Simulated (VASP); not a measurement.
# Co2Si: a series over U, part 3 of 5

Aim: follow the moments and the gap of Co2Si as U grows. The start is a cell from a database of measured crystal structures.

VASP 6.6.1, plane waves and PAW; the level of theory is named at each step.

So far, largest spin moment in the PAW sphere (μB): step 2 (series over U, start order fm, U 0) 1.12; step 3 (series over U, start order AFM, U 0) 0.738.

## Step 6: Series over U, start order fm, U 2

This step: r2SCAN, DFT+U (Co d 2 eV), spin-polarised from a ferromagnetic start; plane waves and PAW (Co, Si) (VASP 6.6.1).

INCAR reads:

```
SYSTEM = Co2Si
PREC = Normal
ENCUT = 350
EDIFF = 1E-06
NELM = 150
ISMEAR = 1
SIGMA = 0.05
LREAL = .FALSE.
ALGO = Normal
METAGGA = R2SCAN
LASPH = .TRUE.
NBANDS = 70
ISPIN = 2
MAGMOM = 2 2 2 2 2 2 2 2 0 0 0 0
LDAU = .TRUE.
LDAUTYPE = 2
LDAUL = 2 -1
LDAUU = 2 0
LDAUJ = 0 0
LDAUPRINT = 1
LMAXMIX = 4
LORBIT = 11
LWAVE = .FALSE.
LCHARG = .FALSE.
KPAR = 2
AMIX = 0.2
BMIX = 1E-04
AMIX_MAG = 0.8
BMIX_MAG = 1E-04
NEDOS = 1200
```

POSCAR reads:

```
Co2Si
1.0
    4.9180000000      0.0000000000      0.0000000000
    0.0000000000      3.7380000000      0.0000000000
    0.0000000000      0.0000000000      7.1090000000
Co Si
8 4
Direct
    0.3260000000      0.7500000000      0.9380000000
    0.6740000000      0.2500000000      0.0620000000
    0.1740000000      0.2500000000      0.4380000000
    0.8260000000      0.7500000000      0.5620000000
    0.4620000000      0.7500000000      0.2820000000
    0.5380000000      0.2500000000      0.7180000000
    0.0380000000      0.2500000000      0.7820000000
    0.9620000000      0.7500000000      0.2180000000
    0.7980000000      0.7500000000      0.8890000000
    0.2020000000      0.2500000000      0.1110000000
    0.7020000000      0.2500000000      0.3890000000
    0.2980000000      0.7500000000      0.6110000000
```

KPOINTS reads:

```
Automatic mesh
0
Gamma
4 5 3
0 0 0
```

PAW data sets: Co and Si (PBE family, release 64).

Command:

```bash
mpirun -np 2 vasp_std
```

The log of the run:

```text
[... set-up lines as in an earlier step ...]
 entering main loop
       N       E                     dE             d eps       ncg     rms          rms(c)
DAV:   1     0.527159514035E+03    0.52716E+03   -0.28284E+04  5040   0.119E+03
DAV:   2    -0.898578212091E+02   -0.61702E+03   -0.56802E+03  5040   0.303E+02
DAV:   3    -0.150534888517E+03   -0.60677E+02   -0.55234E+02  5298   0.117E+02
DAV:   4    -0.152466045830E+03   -0.19312E+01   -0.19125E+01  5796   0.220E+01
[...]
DAV:  52    -0.131427387640E+03    0.27535E-06   -0.10545E-05  5394   0.497E-02    0.891E-03
DAV:  53    -0.131427389189E+03   -0.15496E-05   -0.54334E-06  4430   0.328E-02    0.616E-03
DAV:  54    -0.131427389716E+03   -0.52680E-06   -0.15201E-06  2834   0.175E-02
   1 F= -.13142739E+03 E0= -.13142684E+03  d E =-.164074E-02  mag=     8.1980
```

Elapsed: 5.2 min, on 2 MPI ranks of Intel Xeon 6975P-C (Granite Rapids), shared host; peak memory 0.46 GiB.

Parts of OUTCAR (step 6):

```text
  Total       -5.4888967     -5.1501770     -7.3577947      0.0000000      0.0000000      0.0000000
  in kB      -67.2913593    -63.1388119    -90.2031938      0.0000000      0.0000000      0.0000000
  external PRESSURE =     -73.5444550 kB  Pullay stress =       0.0000000 kB

 POSITION                                       TOTAL-FORCE (eV/Angst)
 -----------------------------------------------------------------------------------
      1.60327      2.80350      6.66824         0.044927     -0.000000      0.161573
      3.31473      0.93450      0.44076        -0.044927     -0.000000     -0.161573
      0.85573      0.93450      3.11374        -0.044927      0.000000      0.161573
      4.06227      2.80350      3.99526         0.044927     -0.000000     -0.161573
      2.27212      2.80350      2.00474         0.007638      0.000000     -0.404122
      2.64588      0.93450      5.10426        -0.007638     -0.000000      0.404122
      0.18688      0.93450      5.55924        -0.007638      0.000000     -0.404122
      4.73112      2.80350      1.54976         0.007638     -0.000000      0.404122
      3.92456      2.80350      6.31990        -0.325560     -0.000000      0.408974
      0.99344      0.93450      0.78910         0.325560     -0.000000     -0.408974
      3.45244      0.93450      2.76540         0.325560     -0.000000      0.408974
      1.46556      2.80350      4.34360        -0.325560      0.000000     -0.408974
 -----------------------------------------------------------------------------------
    total drift:                                0.000000      0.000000      0.000000

  FREE ENERGIE OF THE ION-ELECTRON SYSTEM (eV)
  ---------------------------------------------------
  free  energy   TOTEN  =      -131.4273897160 eV

  energy  without entropy=     -131.4257489788  energy(sigma->0) =     -131.42684280

 magnetization (x)
# of ion       s       p       d       tot
------------------------------------------
    1       -0.010  -0.049   1.039   0.980
    2       -0.010  -0.049   1.039   0.980
    3       -0.010  -0.049   1.039   0.980
    4       -0.010  -0.049   1.039   0.980
    5       -0.002  -0.026   1.391   1.363
    6       -0.002  -0.026   1.391   1.363
    7       -0.002  -0.026   1.391   1.363
    8       -0.002  -0.026   1.391   1.363
    9       -0.010  -0.053   0.000  -0.063
   10       -0.010  -0.053   0.000  -0.063
   11       -0.010  -0.053   0.000  -0.063
   12       -0.010  -0.053   0.000  -0.063
--------------------------------------------------
tot         -0.091  -0.510   9.723   9.122

[... 2 parts as in an earlier step ...]

[... 1 further part left out ...]
[key lines of the parts left out:]
E-fermi :  11.1057
```

Spin moment in the PAW sphere by atom:

```tsv
atom	spin moment in the PAW sphere (μB)
Co1	0.98
Co2	0.98
Co3	0.98
Co4	0.98
Co5	1.36
Co6	1.36
Co7	1.36
Co8	1.36
Si9	-0.06
Si10	-0.06
Si11	-0.06
Si12	-0.06
```

Energy at zero smearing: -131.42684 eV.

The run ends at a pressure of -7.35 GPa, with forces up to 0.52 eV/Å.

## Step 7: Series over U, start order AFM, U 2

This step: r2SCAN, DFT+U (Co d 2 eV), spin-polarised from an antiferromagnetic start; plane waves and PAW (Co, Si) (VASP 6.6.1).

INCAR: that of step 6 with these lines changed.

```diff
@@ -13,3 +13,3 @@
 ISPIN = 2
-MAGMOM = 2 2 2 2 2 2 2 2 0 0 0 0
+MAGMOM = 2 -2 2 -2 2 -2 2 -2 0 0 0 0
 LDAU = .TRUE.
```

POSCAR is that of step 6.

KPOINTS is that of step 6.

Command:

```bash
mpirun -np 2 vasp_std
```

The log of the run:

```text
[... set-up lines as in an earlier step ...]
 entering main loop
       N       E                     dE             d eps       ncg     rms          rms(c)
DAV:   1     0.527247472150E+03    0.52725E+03   -0.27935E+04  5040   0.118E+03
DAV:   2    -0.878844167704E+02   -0.61513E+03   -0.57083E+03  5040   0.304E+02
DAV:   3    -0.150829086941E+03   -0.62945E+02   -0.57274E+02  5296   0.120E+02
DAV:   4    -0.152902626051E+03   -0.20735E+01   -0.20544E+01  5810   0.230E+01
[...]
DAV:  31    -0.131421122558E+03   -0.18293E-05   -0.45805E-06  3268   0.189E-02    0.275E-03
DAV:  32    -0.131421123673E+03   -0.11152E-05   -0.44242E-06  5364   0.115E-02    0.229E-03
DAV:  33    -0.131421124143E+03   -0.47003E-06   -0.82944E-07  2810   0.557E-03
   1 F= -.13142112E+03 E0= -.13142138E+03  d E =0.772422E-03  mag=     0.0000
```

Elapsed: 3 min, on 2 MPI ranks; peak memory 0.46 GiB; 6.1 min of CPU time.

From OUTCAR (step 7):

```text
  Total        0.3851488     -0.6415529     -1.2933534      0.0000000      0.0000000      0.0000000
  in kB        4.7217477     -7.8651445    -15.8559205      0.0000000      0.0000000      0.0000000
  external PRESSURE =      -6.3331057 kB  Pullay stress =       0.0000000 kB

 POSITION                                       TOTAL-FORCE (eV/Angst)
 -----------------------------------------------------------------------------------
      1.60327      2.80350      6.66824        -0.112885      0.000000      0.739654
      3.31473      0.93450      0.44076         0.112885      0.000000     -0.739654
      0.85573      0.93450      3.11374         0.112885     -0.000000      0.739654
      4.06227      2.80350      3.99526        -0.112885     -0.000000     -0.739654
      2.27212      2.80350      2.00474        -0.176964     -0.000000     -0.236334
      2.64588      0.93450      5.10426         0.176964      0.000000      0.236334
      0.18688      0.93450      5.55924         0.176964     -0.000000     -0.236334
      4.73112      2.80350      1.54976        -0.176964     -0.000000      0.236334
      3.92456      2.80350      6.31990         0.105426     -0.000000      0.493185
      0.99344      0.93450      0.78910        -0.105426      0.000000     -0.493185
      3.45244      0.93450      2.76540        -0.105426     -0.000000      0.493185
      1.46556      2.80350      4.34360         0.105426      0.000000     -0.493185
 -----------------------------------------------------------------------------------
    total drift:                                0.000000      0.000000      0.000000

  FREE ENERGIE OF THE ION-ELECTRON SYSTEM (eV)
  ---------------------------------------------------
  free  energy   TOTEN  =      -131.4211241432 eV

  energy  without entropy=     -131.4218965653  energy(sigma->0) =     -131.42138162

 magnetization (x)
# of ion       s       p       d       tot
------------------------------------------
    1        0.017   0.020   1.307   1.344
    2       -0.017  -0.020  -1.307  -1.344
    3        0.017   0.020   1.307   1.344
    4       -0.017  -0.020  -1.307  -1.344
    5        0.013   0.003   1.358   1.374
    6       -0.013  -0.003  -1.358  -1.374
    7        0.013   0.003   1.358   1.374
    8       -0.013  -0.003  -1.358  -1.374
    9        0.000   0.009   0.000   0.009
   10       -0.000  -0.009   0.000  -0.009
   11        0.000   0.009   0.000   0.009
   12       -0.000  -0.009   0.000  -0.009
--------------------------------------------------
tot          0.000   0.000   0.000   0.000

[... 2 parts as in an earlier step ...]

[... 1 further part left out ...]
[key lines of the parts left out:]
E-fermi :  11.4403
```

Spin moment in the PAW sphere by atom:

```tsv
atom	spin moment in the PAW sphere (μB)
Co1	1.34
Co2	-1.34
Co3	1.34
Co4	-1.34
Co5	1.37
Co6	-1.37
Co7	1.37
Co8	-1.37
Si9	0.01
Si10	-0.01
Si11	0.01
Si12	-0.01
```

Energy at zero smearing: -131.42138 eV.

The run ends at a pressure of -0.63 GPa, with forces up to 0.75 eV/Å.

## Step 8: Series over U, start order fm, U 5

This step: r2SCAN, DFT+U (Co d 5 eV), spin-polarised from a ferromagnetic start; plane waves and PAW (Co, Si) (VASP 6.6.1).

INCAR: that of step 7 with these lines changed.

```diff
@@ -13,3 +13,3 @@
 ISPIN = 2
-MAGMOM = 2 -2 2 -2 2 -2 2 -2 0 0 0 0
+MAGMOM = 2 2 2 2 2 2 2 2 0 0 0 0
 LDAU = .TRUE.
@@ -17,3 +17,3 @@
 LDAUL = 2 -1
-LDAUU = 2 0
+LDAUU = 5 0
 LDAUJ = 0 0
```

POSCAR is that of step 7.

KPOINTS is that of step 7.

Command:

```bash
mpirun -np 2 vasp_std
```

The log of the run:

```text
[... set-up lines as in an earlier step ...]
 entering main loop
       N       E                     dE             d eps       ncg     rms          rms(c)
DAV:   1     0.548126531020E+03    0.54813E+03   -0.28566E+04  5040   0.120E+03
DAV:   2    -0.646455076766E+02   -0.61277E+03   -0.56497E+03  5040   0.301E+02
DAV:   3    -0.129058845624E+03   -0.64413E+02   -0.59367E+02  5304   0.121E+02
DAV:   4    -0.131052505273E+03   -0.19937E+01   -0.19771E+01  5732   0.227E+01
[...]
DAV:   8    -0.111757015944E+03    0.39574E+00   -0.23953E+00  6078   0.313E+01    0.120E+01
DAV:   9    -0.112780793540E+03   -0.10238E+01   -0.14043E+00  8026   0.134E+01    0.850E+00
DAV:  10    -0.113848135660E+03   -0.10673E+01   -0.13035E+00  8862   0.156E+01    0.472E+00
[... 130 further cycles ...]
DAV: 141    -0.116746208415E+03    0.79427E-01   -0.62534E-02  7780   0.250E+00    0.171E+00
DAV: 142    -0.116778344241E+03   -0.32136E-01   -0.12806E-02  7790   0.133E+00    0.179E+00
DAV: 143    -0.116802787608E+03   -0.24443E-01   -0.69333E-03  7898   0.818E-01    0.177E+00
DAV: 144    -0.116799340331E+03    0.34473E-02   -0.15337E-03  5614   0.284E-01    0.178E+00
[...]
DAV: 148    -0.116794663286E+03   -0.37798E-03   -0.18014E-04  5496   0.863E-02    0.169E+00
DAV: 149    -0.116786957825E+03    0.77055E-02   -0.58000E-04  7982   0.286E-01    0.168E+00
DAV: 150    -0.116786401287E+03    0.55654E-03   -0.13307E-04  7486   0.853E-02
 -----------------------------------------------------------------------------
|                                                                             |
|           W    W    AA    RRRRR   N    N  II  N    N   GGGG   !!!           |
|           W    W   A  A   R    R  NN   N  II  NN   N  G    G  !!!           |
|           W    W  A    A  R    R  N N  N  II  N N  N  G       !!!           |
|           W WW W  AAAAAA  RRRRR   N  N N  II  N  N N  G  GGG   !            |
|           WW  WW  A    A  R   R   N   NN  II  N   NN  G    G                |
|           W    W  A    A  R    R  N    N  II  N    N   GGGG   !!!           |
|                                                                             |
|     The electronic self-consistency was not achieved in the given           |
|     number of steps (NELM). The forces and other quantities evaluated       |
|     might not be reliable so examine the results carefully. If you find     |
|     spurious results, we suggest increasing NELM, if you were close to      |
|     convergence or switching to a different ALGO or adjusting the           |
|     density mixing parameters otherwise.                                    |
|                                                                             |
 -----------------------------------------------------------------------------

   1 F= -.11678640E+03 E0= -.11678603E+03  d E =-.110464E-02  mag=    12.9533
```

Wall time 14 min (2 MPI ranks); peak memory 0.46 GiB.

Parts of OUTCAR (step 8):

```text
atom =   1  type =  1  l = 2

 onsite density matrix

spin component  1
[... 19 lines left out ...]
  o =  0.8121  v =  0.0000  0.0000  0.0000  0.0000  0.0000  0.4654 -0.8851 -0.0000 -0.0000  0.0000      0.0000  0.0000  0.0000  0.0000  0.0000  0.0000  0.0000  0.0000  0.0000  0.0000
  o =  0.8490  v =  0.0000  0.0000  0.0000  0.0000  0.0000  0.0000 -0.0000  0.4016  0.2208 -0.8888      0.0000  0.0000  0.0000  0.0000  0.0000  0.0000  0.0000  0.0000  0.0000  0.0000
  o =  0.8878  v =  0.0000  0.0000 -0.5286 -0.1379  0.8376  0.0000  0.0000  0.0000  0.0000  0.0000      0.0000  0.0000  0.0000  0.0000  0.0000  0.0000  0.0000  0.0000  0.0000  0.0000
  o =  0.8940  v =  0.0000  0.0000  0.0000  0.0000  0.0000  0.0000 -0.0000  0.6688  0.5923  0.4494      0.0000  0.0000  0.0000  0.0000  0.0000  0.0000  0.0000  0.0000  0.0000  0.0000
  o =  0.8997  v = -0.3811  0.9245  0.0000  0.0000  0.0000  0.0000  0.0000  0.0000  0.0000  0.0000      0.0000  0.0000  0.0000  0.0000  0.0000  0.0000  0.0000  0.0000  0.0000  0.0000
  o =  0.9188  v = -0.0000 -0.0000  0.7734  0.3285  0.5422  0.0000  0.0000  0.0000  0.0000  0.0000      0.0000  0.0000  0.0000  0.0000  0.0000  0.0000  0.0000  0.0000  0.0000  0.0000
  o =  0.9394  v = -0.9245 -0.3811 -0.0000  0.0000 -0.0000  0.0000  0.0000  0.0000  0.0000  0.0000      0.0000  0.0000  0.0000  0.0000  0.0000  0.0000  0.0000  0.0000  0.0000  0.0000
  o =  0.9516  v =  0.0000  0.0000 -0.3499  0.9344 -0.0670  0.0000  0.0000  0.0000  0.0000  0.0000      0.0000  0.0000  0.0000  0.0000  0.0000  0.0000  0.0000  0.0000  0.0000  0.0000

atom =   2  type =  1  l = 2

 onsite density matrix

spin component  1

  0.9337  0.0140 -0.0000 -0.0000 -0.0000
  0.0140  0.9055  0.0000 -0.0000 -0.0000
 -0.0000  0.0000  0.9142 -0.0130  0.0145
 -0.0000 -0.0000 -0.0130  0.9469  0.0015
 -0.0000 -0.0000  0.0145  0.0015  0.8972

spin component  2

  0.4202 -0.2061 -0.0000 -0.0000 -0.0000
 -0.2061  0.7038 -0.0000  0.0000 -0.0000
 -0.0000 -0.0000  0.5722  0.3856 -0.0293
 -0.0000  0.0000  0.3856  0.4093  0.0650
 -0.0000 -0.0000 -0.0293  0.0650  0.8519

[...]
band No.  band energies     occupation
    ...
     46       9.1039      1.00000
     47       9.2904      1.00000
     48       9.5965      1.00000
     49      11.4419      1.00000
     50      11.5092      1.00000
     51      12.8867     -0.00000
     52      12.9990      0.00000
     53      13.6597      0.00000
     54      14.0330      0.00000
     55      14.5160      0.00000
    ...

 k-point     2 :       0.2500    0.0000    0.0000
  band No.  band energies     occupation
    ...
     44       8.3464      1.00000
     45       8.4699      1.00000
     46       8.6393      1.00000
     47      10.1512      1.00000
     48      11.2484      1.00000
     49      12.9427      0.00000
     50      13.0539      0.00000
     51      13.3316      0.00000
     52      13.3597      0.00000
     53      13.9760      0.00000
    ...

  Total       10.2242192     17.6898768     16.0905256      0.0000000      0.0000000      0.0000000
  in kB      125.3442444    216.8697881    197.2624753      0.0000000      0.0000000      0.0000000
  external PRESSURE =     179.8255026 kB  Pullay stress =       0.0000000 kB

 POSITION                                       TOTAL-FORCE (eV/Angst)
 -----------------------------------------------------------------------------------
      1.60327      2.80350      6.66824        -0.231524      0.000000      0.037103
      3.31473      0.93450      0.44076         0.231524      0.000000     -0.037103
      0.85573      0.93450      3.11374         0.231524      0.000000      0.037103
      4.06227      2.80350      3.99526        -0.231524      0.000000     -0.037103
      2.27212      2.80350      2.00474         0.150074      0.000000     -1.037637
      2.64588      0.93450      5.10426        -0.150074      0.000000      1.037637
      0.18688      0.93450      5.55924        -0.150074      0.000000     -1.037637
      4.73112      2.80350      1.54976         0.150074      0.000000      1.037637
      3.92456      2.80350      6.31990        -0.596944      0.000000      0.482095
      0.99344      0.93450      0.78910         0.596944     -0.000000     -0.482095
      3.45244      0.93450      2.76540         0.596944      0.000000      0.482095
      1.46556      2.80350      4.34360        -0.596944      0.000000     -0.482095
 -----------------------------------------------------------------------------------
    total drift:                                0.000000      0.000000      0.000000

  FREE ENERGIE OF THE ION-ELECTRON SYSTEM (eV)
  ---------------------------------------------------
  free  energy   TOTEN  =      -116.7864012871 eV

  energy  without entropy=     -116.7852966483  energy(sigma->0) =     -116.78603307

 magnetization (x)
# of ion       s       p       d       tot
------------------------------------------
    1        0.001  -0.021   1.679   1.658
    2        0.001  -0.021   1.679   1.658
    3        0.001  -0.021   1.679   1.658
    4        0.001  -0.021   1.679   1.658
    5        0.007   0.000   1.837   1.844
    6        0.007   0.000   1.837   1.844
    7        0.007   0.000   1.837   1.844
    8        0.007   0.000   1.837   1.844
    9       -0.007  -0.050   0.000  -0.058
   10       -0.007  -0.050   0.000  -0.058
   11       -0.007  -0.050   0.000  -0.058
   12       -0.007  -0.050   0.000  -0.058
--------------------------------------------------
tot          0.003  -0.284  14.062  13.781

[... 9 parts as in an earlier step ...]

[... 15 further parts left out ...]
[key lines of the parts left out:]
E-fermi :  11.9223
```

The electronic loop did not meet EDIFF within NELM cycles, so this run is left out of the comparison.

## Getting the failed run to converge

The single point in step 8 didn't reach self-consistency in the 150 steps that NELM allowed. Late in its longest cycle it stood at:

```text
DAV: 148    -0.116794663286E+03   -0.37798E-03   -0.18014E-04  5496   0.863E-02    0.169E+00
DAV: 149    -0.116786957825E+03    0.77055E-02   -0.58000E-04  7982   0.286E-01    0.168E+00
DAV: 150    -0.116786401287E+03    0.55654E-03   -0.13307E-04  7486   0.853E-02
```

VASP says so:

```text
 -----------------------------------------------------------------------------
|                                                                             |
|           W    W    AA    RRRRR   N    N  II  N    N   GGGG   !!!           |
|           W    W   A  A   R    R  NN   N  II  NN   N  G    G  !!!           |
|           W    W  A    A  R    R  N N  N  II  N N  N  G       !!!           |
|           W WW W  AAAAAA  RRRRR   N  N N  II  N  N N  G  GGG   !            |
|           WW  WW  A    A  R   R   N   NN  II  N   NN  G    G                |
|           W    W  A    A  R    R  N    N  II  N    N   GGGG   !!!           |
|                                                                             |
|     The electronic self-consistency was not achieved in the given           |
|     number of steps (NELM). The forces and other quantities evaluated       |
|     might not be reliable so examine the results carefully. If you find     |
|     spurious results, we suggest increasing NELM, if you were close to      |
|     convergence or switching to a different ALGO or adjusting the           |
|     density mixing parameters otherwise.                                    |
|                                                                             |
 -----------------------------------------------------------------------------
```

The first run and the new tries:

| run | outcome | wall time |
| --- | --- | --- |
| first run | not converged after 150 cycles | 14 min |
| the same settings | not converged after 150 cycles | 16 min |
| more electronic steps | not converged after 400 cycles | 45 min |
| gentler mixing of the density and more electronic steps | not converged after 400 cycles | 40 min |
| direct minimisation of the orbitals in place of density mixing and more electronic steps | converged after 120 cycles | 12 min |

The first run was on 2 MPI ranks of Intel Xeon 6975P-C (Granite Rapids), shared host. The new runs used another build of VASP 6.6.1, on 4 MPI ranks of AMD EPYC (Zen 4) in a virtual machine, shared host. The input that worked differs from the first in these lines:

```diff
-NELM = 150
+NELM = 400
-ALGO = Normal
+ALGO = All
-KPAR = 2
+KPAR = 4
+ISEARCH = 1
```

KPAR shares the k points among the ranks. Started by `mpirun -np 4 vasp_std`, it ends with:

```text
CGA: 120    -0.117357770337E+03   -0.66718E-06   -0.78500E-06  1260   0.370E-05   0.369E-06
 gam= 1.082 g(H,U,f)=  0.223E-05 0.144E-05 0.280E-07 ort(H,U,f) =-0.613E-06 0.924E-06 0.575E-07
 gam= 1.082 trial= 0.646  step=  0.3822 mean=  0.6462
 final diagonalization occupied
   1 F= -.11735777E+03 E0= -.11735767E+03  d E =-.307549E-03  mag=    13.6825
```

Among its results: energy -117.3577 eV; no gap; pressure 21.99 GPa; moment of the cell 13.682 μB. The atoms that started with a large moment end with +1.81, +1.81, +1.81, +1.81, +1.81, +1.81, +1.81 and +1.81 μB. A cycle that is hard to converge can have several self-consistent states close together, and this doesn't show that it found the lowest.

(Continued in part 4 of 5.)

[Lines on the potential files, build, host, timing and source positions are cut from VASP's logs without a mark.]

[Logs are printed without paths, hosts, clocks, repeated set-up lines and the standing remarks that a program may print on its own settings, such as how far it seeks lower states.]

[Hosts, paths, dates, database ids (printed as entryN), source tags and the programs' standing remarks are cut or masked in the printed files.]

[In band tables of VASP the shares of atoms and orbitals are scaled to a sum of 1 inside the atoms' spheres.]

[Runs that stopped without an error message from VASP are left out.]
